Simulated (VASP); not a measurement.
# GW-BSE spectrum of CaO (Lime), part 4 of 4

Wanted: the lowest vertical excitons of CaO (Lime) and its absorption. The cell is of the rock-salt type, one of the forms listed for this formula. The start is a cell from a database of measured crystal structures.

VASP 6.6.1, plane waves and PAW; the level of theory is named at each step.

So far, quasiparticle gap on the mesh (eV): step 4 (G0W0) 5.76.

### Step 6. Independent quasiparticles

This step: BSE on G0W0 on PBE, independent quasiparticles; plane waves and PAW (Ca_sv_GW, O_GW) (VASP 6.6.1).

With LADDER and LHARTREE off the pairs don't interact at all, so the lowest line must equal the direct gap.

File INCAR:

```
SYSTEM = CaO
PREC = Accurate
ENCUT = 440
ISMEAR = 0
SIGMA = 0.01
LREAL = .FALSE.
GGA = PE
NBANDS = 64
ALGO = BSE
NBANDSO = 3
NBANDSV = 4
OMEGAMAX = 25
NEDOS = 1000
CSHIFT = 0.1
PRECFOCK = Fast
LWAVE = .FALSE.
LCHARG = .FALSE.
ENCUTGW = 100
ANTIRES = 0
LADDER = .FALSE.
LHARTREE = .FALSE.
```

File POSCAR:

```
CaO
1.0
    0.0000000000      2.4065000000      2.4065000000
    2.4065000000      0.0000000000      2.4065000000
    2.4065000000      2.4065000000      0.0000000000
Ca O
1 1
Direct
    0.0000000000      0.0000000000      0.0000000000
    0.5000000000      0.5000000000      0.5000000000
```

File KPOINTS:

```
Automatic mesh
0
Gamma
10 10 10
0 0 0
```

Potentials, in the order of the species: Ca_sv_GW and O_GW (PBE family, release 64).

Launch:

```console
mpirun -np 8 vasp_std
```

Log:

```text
[banner, memory and clock lines left out]
 LDA part: xc-table for (Slater+PW92), standard interpolation
 found WAVECAR, reading the header
 POSCAR, INCAR and KPOINTS ok, starting setup
 FFT: planning ... GRIDC
 FFT: planning ... GRID_SOFT
 FFT: planning ... GRID
 reading WAVECAR
 the WAVECAR file was read successfully
 initial charge from wavefunction
 available memory per node:     47.15 GB, setting MAXMEM to     48279

 Doing            0  frequencies on each core in blocks of            0
 parallelization over k-points
 Using distributed matrix
 Using distributed eigensolver
 allocating two-electron 4 orbital integral table    3    4    3    4
 BSE setting up matrix
 available memory per node:     46.80 GB, setting MAXMEM to     47924
 Calculate matrix elements of the BSE Hamiltonian:
 Workload is divided into blocks of two-electron 4 orbital integrals computed in
  parallel.
 Each block/integral has dimensions  of (   3,   4,   3,   4) orbitals
 Total number of blocks/integrals:               500500
 Number of spins:                                     1
 Number of kpoints:                                1000
 Spin channel:                                        1
  Number of blocks of unoccupied bands:               1
  Number of blocks of occupied bands:                 1
 Number of rows/columns of blocks:                 1000

                                                        Time (sec)
               Integrals                 Ranks       Real         CPU
  [         1 -       8000/    500500]     8         0.16        0.00
  [      8001 -      16000/    500500]     8         0.32        0.00
  [     16001 -      24000/    500500]     8         0.47        0.00
  [     24001 -      32000/    500500]     8         0.63        0.00
  [     32001 -      40000/    500500]     8         0.79        0.00
  [     40001 -      48000/    500500]     8         0.94        0.00
  [     48001 -      56000/    500500]     8         1.09        0.00
  [     56001 -      64000/    500500]     8         1.24        0.00
  [     64001 -      72000/    500500]     8         1.38        0.00
  [     72001 -      80000/    500500]     8         1.56        0.00
  [     80001 -      88000/    500500]     8         1.72        0.00
  [     88001 -      96000/    500500]     8         1.88        0.00
  [     96001 -     104000/    500500]     8         2.03        0.00
  [    104001 -     112000/    500500]     8         2.18        0.00
  [    112001 -     120000/    500500]     8         2.33        0.00
  [    120001 -     128000/    500500]     8         2.48        0.00
  [    128001 -     136000/    500500]     8         2.63        0.00
  [    136001 -     144000/    500500]     8         2.83        0.00
  [    144001 -     152000/    500500]     8         2.98        0.00
  [    152001 -     160000/    500500]     8         3.14        0.00
  [    160001 -     168000/    500500]     8         3.29        0.00
  [    168001 -     176000/    500500]     8         3.44        0.00
  [    176001 -     184000/    500500]     8         3.59        0.00
  [    184001 -     192000/    500500]     8         3.74        0.00
  [    192001 -     200000/    500500]     8         3.89        0.00
  [    200001 -     208000/    500500]     8         4.03        0.00
  [    208001 -     216000/    500500]     8         4.19        0.00
  [    216001 -     224000/    500500]     8         4.33        0.00
  [    224001 -     232000/    500500]     8         4.48        0.00
  [    232001 -     240000/    500500]     8         4.63        0.00
  [    240001 -     248000/    500500]     8         4.77        0.00
  [    248001 -     256000/    500500]     8         4.92        0.00
  [    256001 -     264000/    500500]     8         5.06        0.00
  [    264001 -     272000/    500500]     8         5.21        0.00
  [    272001 -     280000/    500500]     8         5.35        0.00
  [    280001 -     288000/    500500]     8         5.50        0.00
  [    288001 -     296000/    500500]     8         5.64        0.00
  [    296001 -     304000/    500500]     8         5.79        0.00
  [    304001 -     312000/    500500]     8         5.94        0.00
  [    312001 -     320000/    500500]     8         6.08        0.00
  [    320001 -     328000/    500500]     8         6.23        0.00
  [    328001 -     336000/    500500]     8         6.38        0.00
  [    336001 -     344000/    500500]     8         6.52        0.00
  [    344001 -     352000/    500500]     8         6.67        0.00
  [    352001 -     360000/    500500]     8         6.81        0.00
  [    360001 -     368000/    500500]     8         6.96        0.00
  [    368001 -     376000/    500500]     8         7.11        0.00
  [    376001 -     384000/    500500]     8         7.26        0.00
  [    384001 -     392000/    500500]     8         7.40        0.00
  [    392001 -     400000/    500500]     8         7.55        0.00
  [    400001 -     408000/    500500]     8         7.69        0.00
  [    408001 -     416000/    500500]     8         7.84        0.00
  [    416001 -     424000/    500500]     8         7.99        0.00
  [    424001 -     432000/    500500]     8         8.13        0.00
[...]
[    496001 -     500000/    500500]     8         9.40        0.00
  [    500001 -     500500/    500500]     8         9.43        0.00

[... 7 parts as in an earlier step ...]
```

Elapsed: 3.4 min, on 8 MPI ranks of Intel Xeon 6975P-C (Granite Rapids), shared host; peak memory 9.6 GiB; 27 min of CPU time.

From OUTCAR (step 6):

```text
   NELECT =      16.0000    total number of electrons

 E-fermi :   6.7607

[... 8 parts as in an earlier step ...]

[... 2 further parts left out ...]
```

This step gave:

- lowest excitation: 6.093 eV

The imaginary dielectric function, xx has structure finer than the step of the table below, so its rows give means over 0.5 eV, whole bins alone (the curve runs from 0 to 25 eV). Peaks (eV: height): 7.88: 3.30, 8.46: 3.05, 9.33: 3.48, 10.26: 3.61, 10.71: 3.48, 11.34: 3.72, 12.84: 4.84.

From 3 filled and 4 empty bands alone, without any pair above OMEGAMAX = 25 eV, so strength is missing wherever others contribute; lines are broadened by CSHIFT, which also makes the tail under the first line. The imaginary dielectric function, xx by photon energy; means over each step:

| photon energy (eV) | imaginary dielectric function, xx |
| --- | --- |
| 0.5 | 0.00162 |
| 1.0 | 0.00329 |
| 1.5 | 0.00511 |
| 2.0 | 0.00717 |
| 2.5 | 0.00963 |
| 3.0 | 0.0127 |
| 3.5 | 0.0166 |
| 4.0 | 0.0222 |
| 4.5 | 0.0305 |
| 5.0 | 0.0450 |
| 5.5 | 0.0785 |
| 6.0 | 0.313 |
| 6.5 | 1.13 |
| 7.0 | 2.14 |
| 7.5 | 1.89 |
| 8.0 | 2.81 |
| 8.5 | 2.63 |
| 9.0 | 3.12 |
| 9.5 | 2.90 |
| 10.0 | 2.68 |
| 10.5 | 3.16 |
| 11.0 | 2.99 |
| 11.5 | 2.75 |
| 12.0 | 1.99 |
| 12.5 | 2.92 |
| 13.0 | 4.40 |
| 13.5 | 2.42 |
| 14.0 | 1.12 |
| 14.5 | 0.640 |
| 15.0 | 0.131 |
| 15.5 | 0.0601 |
| 16.0 | 0.0397 |
| 16.5 | 0.0291 |
| 17.0 | 0.0226 |
| 17.5 | 0.0181 |
| 18.0 | 0.0150 |
| 18.5 | 0.0126 |
| 19.0 | 0.0107 |
| 19.5 | 0.00926 |
| 20.0 | 0.00807 |
| 20.5 | 0.00710 |
| 21.0 | 0.00630 |
| 21.5 | 0.00564 |
| 22.0 | 0.00506 |
| 22.5 | 0.00457 |
| 23.0 | 0.00416 |
| 23.5 | 0.00376 |
| 24.0 | 0.00344 |
| 24.5 | 0.00316 |

The lowest excitation lies at 6.093 eV, +421 meV against the Tamm-Dancoff singlet. No second mesh in this session tests these energies, peaks and heights.

### Step 7. Summary

This step: BSE on G0W0 on PBE; plane waves and PAW (VASP 6.6.1).

No new run; the numbers come from the runs before.

Cost is wall time times ranks on a shared host, for this step alone, without the steps before it. Excitations by level:

| level | first excitation (eV) | cost (core minutes) |
| --- | --- | --- |
| BSE, Tamm-Dancoff | 5.672 | 49.88 |
| independent quasiparticles | 6.093 | 26.93 |

### Step 8. Results

```yaml
bse_tamm_dancoff: lowest vertical excitation 5.672 eV; direct gap 6.093 eV
independent_quasiparticles: lowest vertical excitation 6.093 eV; direct gap 6.093 eV
```

**Reading.** The Bethe-Salpeter equation puts the lowest vertical singlet excitation at 5.672 eV, 0.42 eV below the direct gap of 6.093 eV; the states within 10 meV of it carry 39 % of the strength of the strongest such group among the lowest 40 states. Attraction and local fields together move the centre of weight of eps2 xx over the computed range by -1.90 eV against the run of independent quasiparticles. The spectra were run on one mesh, so the distance from the gap isn't shown to be converged; coarse meshes tend to overstate it. Bands, response cutoff and mesh of the GW step weren't tested in this session. Only vertical pairs enter; the least gap on the mesh is indirect, 5.760 eV, and its phonon-assisted absorption is absent. Only the bands set by NBANDSO and NBANDSV form pairs, and any pair above OMEGAMAX = 25 eV is dropped, so the spectrum is that of this window; the window can cut degenerate bands. Not tabulated here, as repeats of values shown or as unfit to read for their mesh, reference level or band range: eps2 curves (empty bands); eps1 curves and static values (BSE, empty bands, independent quasiparticles); line lists of runs without attraction (independent quasiparticles).

### A fault in the set-up: too few frequencies

The run discussed here is from an earlier part, so its input isn't shown above.

VASP gave no warning about it, but the frequency grid of the G0W0 run is coarse. The input set NOMEGA = 48 and nothing else about the grid, which reaches 321 eV with a spacing of 1.20 eV near 10 eV. A coarse grid also brings a wide broadening, because the default CSHIFT goes as OMEGAMAX/NOMEGA, and that shifts the quasiparticle levels.

The rerun takes more frequencies, sets the end of the grid's dense part (OMEGAMAX), and fixes CSHIFT so that grid and broadening can be tested one at a time. After a fresh ground state and empty bands, the GW step runs with these changes:

```diff
-NOMEGA = 48
+NOMEGA = 384
+MAXMEM = 1400
+OMEGAMAX = 30
+CSHIFT = 0.2
```

MAXMEM only caps each rank's memory. One finer run alone wouldn't show convergence, so it is part of a series:

| run | NOMEGA | OMEGAMAX (eV) | CSHIFT (eV) | spacing near 10 eV (eV) | gap (eV) | wall time |
| --- | --- | --- | --- | --- | --- | --- |
| first run | 48 | default | default | 1.20 | 5.760 | 5.8 min |
| the same again | 48 | default | default | 1.20 | 5.760 | 8.3 min |
| test | 192 | 30 | 0.4 | 0.30 | 5.734 | 9.7 min |
| test | 192 | 30 | 0.2 | 0.30 | 5.723 | 24 min |
| rerun | 384 | 30 | 0.2 | 0.15 | 5.722 | 14 min |

Doubling the grid from 192 to 384 points moves the gap by 1 meV. Halving the broadening from 0.4 to 0.2 eV moves it by 11 meV. That leaves about 0.02 eV of doubt from the frequency integration. The first run was on 8 MPI ranks of Intel Xeon 6975P-C (Granite Rapids), shared host. The new runs used another build of VASP 6.6.1, on 16 MPI ranks of AMD EPYC (Zen 4) in a virtual machine, shared host.

The Bethe-Salpeter steps read the quasiparticle levels and the screening, so they were run again on the new ones:

| step | lowest excitation, first (eV) | rerun (eV) | below the direct gap, first (eV) | below it, rerun (eV) | wall time |
| --- | --- | --- | --- | --- | --- |
| BSE, Tamm-Dancoff | 5.672 | 5.634 | 0.421 | 0.421 | 6.2 min → 7.3 min |
| independent quasiparticles | 6.093 | 6.055 | 0.000 | 0.000 | 3.4 min → 4.3 min |

The quasiparticle gap on this mesh is 5.72 eV, not 5.76 eV: the first grid put it 0.04 eV too high. The smallest direct gap goes from 6.09 to 6.06 eV. Anything else that rests on VASP's first quasiparticle levels still carries the first grid's error. Convergence in the bands, the response cutoff and the k mesh is a separate matter, which this test doesn't settle.

[Lines on the potential files, build, host, timing and source positions are cut from VASP's logs without a mark.]

[Logs are printed without paths, hosts, clocks, repeated set-up lines and the standing remarks that a program may print on its own settings, such as how far it seeks lower states.]

[Hosts, paths, dates, database ids (printed as entryN), source tags and the programs' standing remarks are cut or masked in the printed files.]

[Pressures printed for these runs are not shown converged in the cutoff: they can be off by several GPa and have the wrong sign.]
